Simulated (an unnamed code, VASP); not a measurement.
# Two plane-wave programs on MgCdS4

The input INCAR:

```
PREC = Accurate
ENCUT = 600
EDIFF = 1E-6
ISMEAR = 0
SIGMA = 0.1
LREAL = False
LASPH = True
NELM = 120
ALGO = Normal
ISIF = 2
LWAVE = False
LCHARG = False
GGA = PE
NBANDS = 36
GGA_COMPAT = False
```

The input KPOINTS:

```
regular mesh
0
Gamma
  4 4 4
```

File POSCAR:

```
MgCdS4
1.0
    5.9642590300      0.0000000000      0.0000000000
    0.0000000000      5.9642590300      0.0000000000
    0.0000000000      0.0000000000      4.3668123100
Mg Cd S
1 1 4
Direct
    0.0000000000      0.0000000000      0.5000000000
    0.5000000000      0.5000000000      0.5000000000
    0.6596910700      0.0000000000      0.0000000000
    0.3403089300      0.0000000000      0.0000000000
    0.0000000000      0.3403089300      0.0000000000
    0.0000000000      0.6596910700      0.0000000000
```

Input for the unnamed code:

```yaml
crystal:
  lattice:
    - [5.96425903, 0.0, 0.0]
    - [0.0, 5.96425903, 0.0]
    - [0.0, 0.0, 4.36681231]
  atoms:
    - { symbol: Mg, position: [0.0, 0.0, 0.5] }
    - { symbol: Cd, position: [0.5, 0.5, 0.5] }
    - { symbol: S, position: [0.65969107, 0.0, 0.0] }
    - { symbol: S, position: [0.34030893, 0.0, 0.0] }
    - { symbol: S, position: [0.0, 0.34030893, 0.0] }
    - { symbol: S, position: [0.0, 0.65969107, 0.0] }
basis:
  ecutwfc: 420
kpoints:
  mp_grid: { grid: [4, 4, 4] }
hamiltonian:
  xc: pbe
scf:
  occupations: { method: gaussian, width: 0.1 }
  lower_state_search: "off"
output:
  forces: true
  stress: true
  eigenvalues: true
```

Alike in both runs: task single point; functional PBE; k mesh 4 × 4 × 4; occupations gaussian, width 0.1 eV; no spin polarisation.

|  | VASP | unnamed code |
| --- | --- | --- |
| version | VASP 6.6.1 | unnamed code |
| potentials or method | VASP PAW PBE potentials, release 64 (Mg_sv, Cd_sv_GW, S), cutoff 600 eV | scalar-relativistic, plane waves, PAW |
| valence electrons in the cell | 54 | 54 |

|  | VASP | unnamed code | unnamed code less VASP |
| --- | --- | --- | --- |
| gap on the k mesh at the Fermi level (eV) | none | none | - |
| rms of the force components (eV/Å) | 1.106 | 1.233 | +0.1263 |

Atom by atom the forces differ by 0.126 eV/Å (rms over components). A gap of «none» marks a metal or a gap that the smearing closes.

Noted on VASP's run: the cutoff is short for stress, so the pressure is rough.

Refining the calculation:

There is a fault in the input of the VASP run above. ENCUT = 600 eV leaves little margin over the default cutoff (ENMAX) of the Mg_sv potential. An incomplete basis shows most in the stress, where it acts as a false pressure (Pulay stress), and so also in a relaxed cell. The usual choice for stresses is about 1.3 times the largest ENMAX.

The run was repeated with this line in the INCAR, all else as before:

```
ENCUT = 650
```

|  | first run | second run |
| --- | --- | --- |
| pressure (GPa) | 1.05 | 1.12 |
| largest force on an atom (eV/Å) | 2.347 | 2.347 |

Here the changes are small in absolute terms, which could only be known by checking.

Both runs used VASP 6.6.1, the later one in a build with local bug fixes that don't change this comparison.

Command lines:

- VASP: `mpirun -np 1 vasp_std > vasp.out`
- unnamed code: `dft run input.yaml --threads 1 --pin off --max-ram 2560MiB --backend cpu --events-out ev --progress --plain --runs-dir out`
